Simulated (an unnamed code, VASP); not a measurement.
# Cross-check of Ge between VASP and the unnamed code

Wanted: the spread between two codes on one cell, functional and k mesh. The cell is taken from a series of runs on this material, whose earlier steps may have relaxed, scaled, displaced or heated it; both programs get it as it stands.

Main program and level: unnamed code; plane waves, with VASP 6.6.1 beside it; PBE.

### Step 1. Set-up

The cell holds 2 atoms: 2 Ge. Its edges and angles: a = 4.044 Å, b = 4.196 Å, c = 25.160 Å, α = 90.0°, β = 90.0°, γ = 118.8°. Vacuum lies along c.

### Step 2. VASP: zone-centre phonons, PBE, pair 1

Second derivatives magnify differences that forces hide, and they need a tight electronic threshold.

Lines of VASP's logs that name or quote its potential files are left out.

File INCAR:

```
SYSTEM = Ge
PREC = Accurate
ENCUT = 500
EDIFF = 1E-08
NELM = 120
ISMEAR = 1
SIGMA = 0.2
LREAL = .FALSE.
ALGO = Normal
GGA = PE
NBANDS = 20
LORBIT = 11
LWAVE = .FALSE.
LCHARG = .FALSE.
ISIF = 2
LDIPOL = .TRUE.
IDIPOL = 3
DIPOL = 0.5 0.5 0.397
LVHAR = .TRUE.
IBRION = 8
LASPH = .TRUE.
GGA_COMPAT = .FALSE.
NELMDL = -8
KPAR = 2
```

File POSCAR:

```
Ge
1.0
    4.0435060635      0.0000000000      0.0000000000
   -2.0217530318      3.6768679199      0.0000000000
    0.0000000000      0.0000000000     25.1600000000
Ge
2
Direct
    0.3351722574      0.6703445148      0.4102330978
    0.6648277428      0.3296554854      0.3846794618
```

File KPOINTS:

```
Automatic mesh
0
Gamma
12 12 1
0 0 0
```

PAW data sets: Ge_d (PBE family, release 64).

Started as:

```sh
$ mpirun -np 2 vasp_std
```

Numbers of over 12 decimals in the logs are rounded to 6 here.

The program printed:

```text
[banner, memory and clock lines left out]
running    2 mpi-ranks, on    1 nodes
 distrk:  each k-point on    1 cores,    2 groups
 distr:  one band on    1 cores,    1 groups

 POSCAR found type information on POSCAR Ge
 POSCAR found :  1 types and       2 ions
 LDA part: xc-table for (Slater+PW92), standard interpolation
 POSCAR, INCAR and KPOINTS ok, starting setup
 FFT: planning ... GRIDC
 FFT: planning ... GRID_SOFT
 FFT: planning ... GRID
 WAVECAR not read
 entering main loop
       N       E                     dE             d eps       ncg     rms          rms(c)
DAV:   1     0.154361462303E+03    0.15436E+03   -0.13793E+04  2064   0.137E+03
DAV:   2     0.788519679329E+01   -0.14648E+03   -0.14335E+03  2368   0.262E+02
DAV:   3    -0.745635315584E+01   -0.15342E+02   -0.15288E+02  2228   0.109E+02
DAV:   4    -0.812992463597E+01   -0.67357E+00   -0.67303E+00  2236   0.266E+01
DAV:   5    -0.815910893733E+01   -0.29184E-01   -0.29183E-01  2336   0.519E+00
DAV:   6    -0.816014383773E+01   -0.10349E-02   -0.10349E-02  2448   0.864E-01
DAV:   7    -0.816017379983E+01   -0.29962E-04   -0.29962E-04  2484   0.138E-01
DAV:   8    -0.816017497790E+01   -0.11781E-05   -0.11782E-05  2528   0.268E-02    0.263E+00
DAV:   9    -0.808267275631E+01    0.77502E-01   -0.36521E-02  2184   0.270E+00    0.156E+00
DAV:  10    -0.803036310533E+01    0.52310E-01   -0.11549E-01  2140   0.384E+00    0.159E-01
DAV:  11    -0.803054647492E+01   -0.18337E-03   -0.17690E-02  2076   0.178E+00    0.852E-02
DAV:  12    -0.802985068737E+01    0.69579E-03   -0.12672E-03  2512   0.359E-01    0.494E-02
DAV:  13    -0.802947202804E+01    0.37866E-03   -0.30171E-04  1992   0.957E-02    0.200E-02
DAV:  14    -0.802937253903E+01    0.99489E-04   -0.88708E-05  2112   0.599E-02    0.148E-02
[...]
DAV:  19    -0.803013524631E+01   -0.69219E-04   -0.26775E-06  1952   0.846E-03    0.893E-04
DAV:  20    -0.803016350921E+01   -0.28263E-04   -0.99431E-07  1724   0.421E-03    0.502E-04
DAV:  21    -0.803018155516E+01   -0.18046E-04   -0.81570E-07  1588   0.246E-03    0.229E-04
DAV:  22    -0.803018407515E+01   -0.25200E-05   -0.43214E-08  1912   0.131E-03    0.115E-04
DAV:  23    -0.803018580983E+01   -0.17347E-05   -0.43941E-08  1580   0.801E-04    0.324E-05
DAV:  24    -0.803018595015E+01   -0.14032E-06   -0.57290E-10  1908   0.334E-04    0.225E-05
DAV:  25    -0.803018604855E+01   -0.98404E-07   -0.57263E-10  1504   0.292E-04    0.984E-06
DAV:  26    -0.803018605229E+01   -0.37326E-08    0.86421E-10  1676   0.163E-04
   1 F= -.80301861E+01 E0= -.80299534E+01  d E =-.698066E-03
 Linear response reoptimize wavefunctions to high precision
DAV:   1    -0.803018605575E+01   -0.34652E-08    0.92471E-10  1512   0.106E-04
DAV:   2    -0.803018605578E+01   -0.25466E-10    0.98373E-10  1408   0.678E-05
 Linear response DOF=           3
 Linear response progress:
  Degree of freedom:   1/  3
       N       E                     dE             d eps       ncg     rms          rms(c)
RMM:   1    -0.187227263548E+00   -0.18723E+00    0.70831E+00  3681   0.420E+01
RMM:   2    -0.194375145061E+00   -0.71479E-02   -0.15422E-02  4868   0.110E+00    0.683E-02
RMM:   3    -0.194557278146E+00   -0.18213E-03   -0.17030E-03  5233   0.413E-01    0.400E-02
RMM:   4    -0.194546250743E+00    0.11027E-04   -0.19750E-04  5347   0.143E-01    0.555E-03
RMM:   5    -0.194558135073E+00   -0.11884E-04   -0.27804E-05  5640   0.558E-02    0.229E-03
RMM:   6    -0.194571799884E+00   -0.13665E-04   -0.12941E-06  5800   0.204E-02    0.654E-04
RMM:   7    -0.194574638003E+00   -0.28381E-05   -0.12500E-06  5873   0.844E-03    0.309E-04
RMM:   8    -0.194574523826E+00    0.11418E-06    0.22307E-09  5813   0.375E-03    0.170E-04
RMM:   9    -0.194575085017E+00   -0.56119E-06   -0.40007E-07  5914   0.169E-03    0.478E-05
RMM:  10    -0.194575338655E+00   -0.25364E-06   -0.85162E-08  5953   0.821E-04    0.320E-05
RMM:  11    -0.194575631484E+00   -0.29283E-06   -0.69455E-08  6027   0.408E-04    0.829E-06
RMM:  12    -0.194575732381E+00   -0.10090E-06   -0.48386E-08  6078   0.208E-04    0.380E-06
RMM:  13    -0.194575723189E+00    0.91912E-08   -0.42193E-08  5613   0.131E-04    0.308E-06
 first order change of Fermi-energy  -0.34852E-03
 force on displaced ion       1 direction 1 :  -9.479   0.007  -0.001
 Linear response progress:
  Degree of freedom:   2/  3
       N       E                     dE             d eps       ncg     rms          rms(c)
RMM:   1    -0.187697552292E+00   -0.18770E+00    0.68743E+00  2116   0.416E+01
RMM:   2    -0.194886171658E+00   -0.71886E-02   -0.16010E-02  2858   0.111E+00    0.686E-02
RMM:   3    -0.195078561282E+00   -0.19239E-03   -0.16879E-03  3045   0.413E-01    0.398E-02
RMM:   4    -0.195071834474E+00    0.67268E-05   -0.19103E-04  3118   0.143E-01    0.584E-03
RMM:   5    -0.195080820642E+00   -0.89862E-05   -0.25626E-05  3255   0.570E-02    0.225E-03
RMM:   6    -0.195089172267E+00   -0.83516E-05   -0.19940E-06  3351   0.220E-02    0.104E-03
RMM:   7    -0.195094811731E+00   -0.56395E-05   -0.11086E-06  3329   0.945E-03    0.357E-04
RMM:   8    -0.195094808212E+00    0.35186E-08    0.40559E-08  3398   0.443E-03    0.219E-04
 first order change of Fermi-energy   0.36945E+00
 force on displaced ion       1 direction 2 :   0.000  -8.919  -0.255
 Linear response progress:
  Degree of freedom:   3/  3
       N       E                     dE             d eps       ncg     rms          rms(c)
RMM:   1    -0.203288286765E+00   -0.20329E+00    0.84904E+00  1743   0.508E+01
RMM:   2    -0.200495176425E+00    0.27931E-02   -0.49752E-02  2831   0.438E+00    0.232E-01
RMM:   3    -0.196906891263E+00    0.35883E-02   -0.17878E-02  2956   0.136E+00    0.591E-02
[... 12 lines left out ...]
RMM:  16    -0.197803402862E+00    0.25027E-06   -0.19172E-08  3450   0.282E-04    0.173E-05
RMM:  17    -0.197803938268E+00   -0.53541E-06    0.31360E-09  3494   0.134E-04    0.904E-06
RMM:  18    -0.197804350337E+00   -0.41207E-06   -0.28520E-09  3132   0.115E-04    0.698E-06
RMM:  19    -0.197804762932E+00   -0.41260E-06    0.16075E-08  3113   0.125E-04    0.556E-06
RMM:  20    -0.197804982560E+00   -0.21963E-06   -0.70591E-09  3165   0.104E-04    0.225E-06
RMM:  21    -0.197805013632E+00   -0.31073E-07    0.10872E-09  3514   0.669E-05    0.867E-07
RMM:  22    -0.197805042245E+00   -0.28612E-07   -0.48781E-10  3364   0.529E-05    0.818E-07
RMM:  23    -0.197805047951E+00   -0.57065E-08   -0.24863E-10  3369   0.501E-05    0.285E-07
 first order change of Fermi-energy   0.63918E+00
 force on displaced ion       1 direction 3 :   0.000  -0.259  -3.040
 Linear response finished
```

Parts of OUTCAR (step 2):

```text
ion  position               nearest neighbor table
   1  0.335  0.670  0.410-   2 2.46   2 2.46   2 2.51
   2  0.665  0.330  0.385-   1 2.46   1 2.46   1 2.51

  LATTYP: Found a base centered orthorhombic cell.
 ALAT       =     4.0435060635
 B/A-ratio  =     1.8186533479
 C/A-ratio  =     6.2223228072

 Subroutine GETGRP returns: Found  4 space group operations
 (whereof  2 operations were pure point group operations)

The static configuration has the point symmetry C_1h.
 The point group associated with its full space group is C_2h.

 Found     43 irreducible k-points:

   k-points           NKPTS =     43   k-points in BZ     NKDIM =     43   number of bands    NBANDS=     20

   dimension x,y,z NGX =    30 NGY =   32 NGZ =  192
   dimension x,y,z NGXF=    60 NGYF=   64 NGZF=  384

   ENCUT  =  500.0 eV  36.75 Ry    6.06 a.u.   7.37  7.65 45.87*2*pi/ulx,y,z

   NELECT =      28.0000    total number of electrons

 k-points in reciprocal lattice and weights: Automatic mesh
   0.00000000  0.00000000  0.00000000       0.007
   0.08333333 -0.00000000  0.00000000       0.028
   0.16666667  0.00000000  0.00000000       0.028
   0.25000000  0.00000000  0.00000000       0.028
   0.33333333  0.00000000  0.00000000       0.028
   0.41666667  0.00000000  0.00000000       0.028
   0.50000000  0.00000000  0.00000000       0.014
   0.00000000  0.08333333  0.00000000       0.014
   0.08333333  0.08333333  0.00000000       0.028
[...]
0.16666667  0.41666667  0.00000000       0.014
   0.00000000  0.50000000  0.00000000       0.007

 dipolmoment           0.000000      0.000000     -0.000001 electrons x Angstroem

 average (electrostatic) potential at core
       1 -82.5033       2 -82.5033

  Total       -0.5069548     -1.8738995     -0.0291970      0.0000000     -0.0015012      0.0000000
  in kB       -2.1713660     -8.0262027     -0.1250553      0.0000000     -0.0064299      0.0000000
  external PRESSURE =      -3.4408747 kB  Pullay stress =       0.0000000 kB

  energy-cutoff  :      500.00
  volume of cell :      374.06
      direct lattice vectors                 reciprocal lattice vectors
     4.043506063  0.000000000  0.000000000     0.247310127  0.135985303  0.000000000
    -2.021753032  3.676867920  0.000000000     0.000000000  0.271970607  0.000000000
     0.000000000  0.000000000 25.160000000     0.000000000  0.000000000  0.039745628

 POSITION                                       TOTAL-FORCE (eV/Angst)
 -----------------------------------------------------------------------------------
     -0.00000      2.46477     10.32146        -0.000000      0.000132      0.000460
      2.02175      1.21210      9.67854         0.000000     -0.000132     -0.000460
 -----------------------------------------------------------------------------------
    total drift:                               -0.000009      0.000028     -0.000355

 Eigenvectors and eigenvalues of the dynamical matrix
 ----------------------------------------------------

   1 f  =    7.988221 THz    50.191473 2PiTHz  266.458370 cm-1    33.036612 meV
             X         Y         Z           dx          dy          dz
     -0.000000  2.464768 10.321465    -0.707107    0.000000    0.000000
      2.021753  1.212100  9.678535     0.707107   -0.000000   -0.000000

   2 f  =    7.753365 THz    48.715832 2PiTHz  258.624433 cm-1    32.065329 meV
             X         Y         Z           dx          dy          dz
     -0.000000  2.464768 10.321465     0.000000    0.706434    0.030832
      2.021753  1.212100  9.678535    -0.000000   -0.706434   -0.030832

   3 f  =    4.515163 THz    28.369608 2PiTHz  150.609640 cm-1    18.673207 meV
             X         Y         Z           dx          dy          dz
     -0.000000  2.464768 10.321465     0.000000    0.030832   -0.706434
      2.021753  1.212100  9.678535    -0.000000   -0.030832    0.706434

   4 f  =    0.000000 THz     0.000000 2PiTHz    0.000001 cm-1     0.000000 meV
             X         Y         Z           dx          dy          dz
     -0.000000  2.464768 10.321465    -0.161277    0.649912   -0.227166
      2.021753  1.212100  9.678535    -0.161277    0.649912   -0.227166

   5 f/i=    0.000000 THz     0.000000 2PiTHz    0.000002 cm-1     0.000000 meV
             X         Y         Z           dx          dy          dz
     -0.000000  2.464768 10.321465     0.171479   -0.188043   -0.659723
      2.021753  1.212100  9.678535     0.171479   -0.188043   -0.659723

   6 f/i=    0.000000 THz     0.000001 2PiTHz    0.000003 cm-1     0.000000 meV
             X         Y         Z           dx          dy          dz
     -0.000000  2.464768 10.321465    -0.666772   -0.205559   -0.114720
      2.021753  1.212100  9.678535    -0.666772   -0.205559   -0.114720

 ELASTIC MODULI CONTR FROM IONIC RELAXATION (kBar)
 Direction    XX          YY          ZZ          XY          YZ          ZX
 --------------------------------------------------------------------------------
 XX        -335.3706   -317.3636   -316.3963      0.0000    -12.6818      0.0000
 YY        -317.3636   -332.6894   -318.3178      0.0000      4.6777     -0.0000
 ZZ        -316.3963   -318.3178   -309.5434      0.0000     -2.2198      0.0000
 XY           0.0000      0.0000      0.0000    -12.3732     -0.0000    -14.1954
 YZ         -12.6818      4.6777     -2.2198     -0.0000     -9.0742      0.0000
 ZX           0.0000     -0.0000      0.0000    -14.1954      0.0000    -16.2859
 --------------------------------------------------------------------------------

 vacuum level on the upper side and lower side of the slab         1.126         1.126
```

Energies printed during the response cycles are not total energies of the cell.

### Step 3. The unnamed code: zone-centre phonons, PBE, pair 1

The unnamed code runs on its PAW soft_1 files.

The same cell, functional, mesh and smearing now go to the unnamed code, which takes its cutoff from its data sets.

File input.yaml:

```yaml
crystal:
  lattice:
    - [4.0435060635, 0.0, 0.0]
    - [-2.0217530318, 3.6768679199, 0.0]
    - [0.0, 0.0, 25.16]
  atoms:
    - { symbol: Ge, position: [0.3351722573, 0.6703445147, 0.4102330978] }
    - { symbol: Ge, position: [0.6648277427, 0.3296554853, 0.3846794618] }
  periodic: [true, true, false]
kpoints:
  mp_grid: { grid: [12, 12, 1] }
hamiltonian:
  xc: pbe
  pseudopotentials: { kind: paw, paw: { folder: soft_1 } }
scf:
  occupations: { method: methfessel_paxton, width: 0.2 }
output:
  eigenvalues: true
phonons:
  method: dfpt
```

Started as:

```sh
$ dft run input.yaml --threads 4 --pin off --max-ram 16384MiB --backend cpu --events-out ev --progress --plain --runs-dir out
```

The program printed:

```text
Warning: crystal.symmetry: narrowed to the stabiliser of the run's FFT grids — unitary ops 4 → 2. A phonons.method: dfpt run fills in the rows of the dynamical matrix that it does not solve by its symmetry operations, which is exact only for operations that map its FFT grids onto themselves: filled in by any other, the frequencies could depend on the order in which like atoms are typed, or, by more than the grids' own error, on where the crystal sits among the grids' points. Excluded: 2 operations. The run can therefore solve more perturbations, solve them on more k-points, or both, and cost more. [rest of the remark cut]
Engine: dft, aarch64-unknown-linux-gnu
Pseudopotentials: kind: paw
Pseudopotential: Ge, paw, valence charge 14, recommended cutoff 420 eV (normal), soft_1/Ge.paw
Functional definition: PBE
  parameter kappa = 0.804
  parameter beta = 0.066725
  exchange = pbe_x(kappa = kappa, mu = beta*pi^2/3)
  correlation = pbe_c(beta = beta)
Crystal: 2 atoms, lattice volume = 374.065 Å³
Basis set: ecut = 420 eV, 7235 PW (Γ), exchange–correlation on 60×60×360 points (8 copies of the dense FFT grid, shifted against one another)
Bands: 18, of which v1, the nominal top of the filled ones, is band 14 counted from 1 (13 counted from 0)
Symmetry: 4 space group operations
k-points: 43 of 144 (irreducible under 2 space group operations, time reversal used)
Non-local potential: Ge, projectors of the file, l = 0: 2, l = 1: 2, l = 2: 3, l = 3: 1
PAW form: soft (Blöchl's): semilocal exchange-correlation on the pseudo side does not see the compensation charge
PAW one-centre angular grid: Ge, 590 points (default); XC on 64 Gauss nodes
Initial density: superposition of atomic densities (neutral atoms: chi_scale 0, normalization atom)
Initial wavefunctions: pseudopotential atomic-orbital guess
Functional: x = pbe(κ = 0.804, μ = 0.219515), c = pbe(β = 0.066725)
iter 1 solved again at ethr=1.61e-3 eV; its pass at ethr=3.10e-3 eV (dr2=4.51e-1 eV) is discarded
SCF iter   1: F=—  HF=-8589.081667 eV  |F-HF|=—  |Δ(HF+E_count)|=         —  Δρ=1.05e-2  dr2=4.56e-1  ethr=1.61e-3  ⟨swp⟩=1.4  Hψ=5771  notcnv=0
preconditioner: auto → LDOS  [insulator: Δε(μ)=0.294 eV  Ē_g=8.528 eV  σ=0.200 eV  W_gap=0.62  n_scr=20 (ndim 8)  ℏωp=5.4 eV  f_vac=0.790  D(μ)=0.14/eV (n_scr^D=2)  ε∞_Penn≈1.4  β→1.0]
SCF iter   2: F=—  HF=-8588.994464 eV  |F-HF|=—  |Δ(HF+E_count)|=   8.72e-2  S|Δr|=    0.00e0  Δρ=2.52e-3  dr2=4.13e-2  ethr=1.61e-3  ⟨swp⟩=3.8  Hψ=1910  notcnv=0
SCF iter   3: F=—  HF=-8588.977302 eV  |F-HF|=—  |Δ(HF+E_count)|=   1.72e-2  S|Δr|=    0.00e0  Δρ=5.59e-4  dr2=1.71e-3  ethr=1.47e-4  ⟨swp⟩=3.0  Hψ=1454  notcnv=0
SCF iter   4: F=—  HF=-8588.976732 eV  |F-HF|=—  |Δ(HF+E_count)|=   5.70e-4  S|Δr|=    0.00e0  Δρ=9.13e-5  dr2=3.77e-5  ethr=6.09e-6  ⟨swp⟩=3.6  Hψ=1542  notcnv=0
SCF iter   5: F=—  HF=-8588.976721 eV  |F-HF|=—  |Δ(HF+E_count)|=   1.12e-5  S|Δr|=    0.00e0  Δρ=3.63e-5  dr2=3.27e-6  ethr=1.35e-7  ⟨swp⟩=3.0  Hψ=1581  notcnv=0
SCF iter   6: F=—  HF=-8588.976720 eV  |F-HF|=—  |Δ(HF+E_count)|=   9.30e-7  S|Δr|=    0.00e0  Δρ=7.07e-6  dr2=1.07e-7  ethr=1.17e-8  ⟨swp⟩=3.4  Hψ=1858  notcnv=0
SCF iter   7: F=—  HF=-8588.976701 eV  |F-HF|=—  |Δ(HF+E_count)|=   1.92e-5  S|Δr|=    0.00e0  Δρ=1.94e-6  dr2=1.25e-8  ethr=3.82e-10  ⟨swp⟩=2.6  Hψ=1501  notcnv=0
SCF iter   8: F=—  HF=-8588.976701 eV  |F-HF|=—  |Δ(HF+E_count)|=   1.96e-8  S|Δr|=    0.00e0  Δρ=4.14e-7  dr2=4.19e-10  ethr=4.48e-11  ⟨swp⟩=3.8  Hψ=1604  notcnv=0
SCF iter   9: F=—  HF=-8588.976701 eV  |F-HF|=—  |Δ(HF+E_count)|=   3.06e-9  S|Δr|=    0.00e0  Δρ=9.03e-8  dr2=2.12e-11  ethr=1.50e-12  ⟨swp⟩=3.1  Hψ=1239  notcnv=0
SCF iter  10: F=-8588.976701 eV  HF=-8588.976701 eV  |F-HF|=3.09e-11  |Δ(HF+E_count)|=  3.89e-10  S|Δr|=    0.00e0  Δρ=6.06e-9  dr2=1.09e-13  ethr=1.00e-12  ⟨swp⟩=12.3  Hψ=5093  notcnv=0
SCF 1 converged in 10 iterations: F = -8588.976701 eV  dr2 = 1.09e-13
  greatest PAW one-centre occupation: 0.998 electrons in one spin orbital (limit 2), on the Ge atom at site 1 (counted from 0), in its partial waves of l = 2
DFPT response loops at Γ: preconditioner auto → none (partly filled bands, converged f_vac=0.804); β = 0.50; Broyden in place of MSR1
SCF converged after 10 iterations
Stability not checked: this state was not tested for a lower state beside it, because cold or Methfessel-Paxton smearing, or corrected tetrahedra, fill the levels in a way that the test cannot read (fill_not_monotonic; see scf.lower_state_search)
Free energy (F): -8588.976701 eV
Harris-Foulkes:  -8588.976701 eV  (|F-HF|=3.09e-11)
Internal energy: -8588.975951 eV  (E = F + TS)
E sigma→0 (E₀):  -8588.976513 eV
Entropy (-TS):   -0.000750 eV (-0.375 meV/atom)
Fermi energy:    -4.522445 eV
--- Per-component energies (eV) ---
  E_band       = -653.796910
  E_kinetic    = 181.652040
  E_local      = -31314.195602  (includes V_loc(G=0)·N_el)
  E_nonlocal   = 431.218353
  E_hartree    = 15374.668133
  E_xc         = -141.415077
  E_vxc        = -127.313945  (∫ρ·V_xc dr)
  E_paw        = -4021.879977  (= ΣΔE_a)
  E_vpaw       = -574.494058  (= ΣTr[D̂ρ^β])
  E_aug_tail   = 0.000032  (compensation charges beyond the density's cutoff)
  E_ewald      = 10900.976147
  E_smearing   = -0.000750  (= −TS)
  E_closure    = -0.000000  (closes the sum)
  Σ components = -8588.976701   (vs F -8588.976701, Δ=0.00e0)
--- Band table (eV; the first three rows and the last of 43) ---
  k-point 0: bands = [... 10 lower, -15.5173, -7.9584, -5.3114, -4.9589, -4.5921, -2.0583, -0.9228, -0.7342]
  k-point 1: bands = [... 10 lower, -15.4503, -8.0963, -6.0815, -5.0879, -3.6595, -2.0395, -1.0206, -0.4846]
  k-point 2: bands = [... 10 lower, -15.2512, -8.6891, -6.5607, -5.3905, -2.7648, -2.0583, -0.9199, 0.0683]
  k-point 42: bands = [... 10 lower, -13.6448, -11.5716, -7.6622, -5.3797, -3.4969, -0.7799, 0.0475, 0.4635]
--- Phonons (Γ-DFPT): 6 representative perturbations + reference, on 43 of 144 k-points (Σ response iterations 19) ---
  ASR residual: 1.129e-4 → 0.000e0 eV/Å²; symmetrization residual: 2.153e-6 eV/Å²
  The last average, over the group as it would stand without the narrowing to the FFT grids, took up to 1.776e-15 eV/Å² of the zone centre's force constants
  ASR residual per site (eV/Å²): 1.13e-4 7.10e-5
  Γ frequencies (cm⁻¹): 0.00 0.00 0.00 150.45 257.85 266.70
  non-analytic LO–TO correction: not included (Born effective charges unavailable; polar crystals: no LO–TO splitting at Γ)
```

It took 43 s on 4 threads of Arm Neoverse V2, shared host; peak memory 1.4 GiB.

### Rerun: the dipole correction in a response run

The input of VASP's phonon run in step 2 combines linear response (IBRION = 8) with the dipole correction (LDIPOL). VASP doesn't warn of that, but in this version the combination can spoil the modes that move atoms along the normal.

The rerun leaves the dipole correction out. Changes to INCAR:

```diff
-LDIPOL = .TRUE.
-IDIPOL = 3
-DIPOL = 0.5 0.5 0.397
-LVHAR = .TRUE.
-KPAR = 2
+KPAR = 4
```

KPAR shares the k points among the ranks. The runs side by side:

| run | LDIPOL |
| --- | --- |
| first run | on |
| rerun | off |
| finite displacements | on |

The modes in cm⁻¹, with imaginary ones negative and each column sorted, so that a row need not be the same vibration throughout:

| no. | first run | rerun | finite displacements | unnamed code, unchanged |
| --- | --- | --- | --- | --- |
| 1 | 0.0 | 0.0 | 0.0 | 0.0 |
| 2 | 0.0 | 0.0 | 0.0 | 0.0 |
| 3 | 0.0 | 0.0 | 0.0 | 0.0 |
| 4 | 150.6 | 149.6 | 150.2 | 150.4 |
| 5 | 258.6 | 258.5 | 258.3 | 257.9 |
| 6 | 266.5 | 266.5 | 266.4 | 266.7 |

Finite displacements (IBRION = 6) are an independent check, and do work with the dipole correction. Row by row, the rerun and that check differ by at most 0.6 cm⁻¹. The first run was on 2 MPI ranks of Intel Xeon Platinum 8375C at 2.90GHz (Ice Lake), shared host. The new runs used another build of VASP 6.6.1, on 4 MPI ranks of AMD EPYC (Zen 4) in a virtual machine, shared host.

Row by row, the first run and the rerun differ by at most 1.0 cm⁻¹. Row by row, the rerun and the unnamed code differ by at most 0.9 cm⁻¹. The other numbers above are still those of the first settings.

[end of part 1 of 2]

[Lines on the potential files, build, host, timing and source positions are cut from VASP's logs without a mark.]

[Logs are printed without paths, hosts, clocks, repeated set-up lines and the standing remarks that a program may print on its own settings, such as how far it seeks lower states.]

[Hosts, paths, dates, database ids (printed as entryN), source tags and the programs' standing remarks are cut or masked in the printed files.]

[VASP runs that did not converge can be left out without a line of their own.]
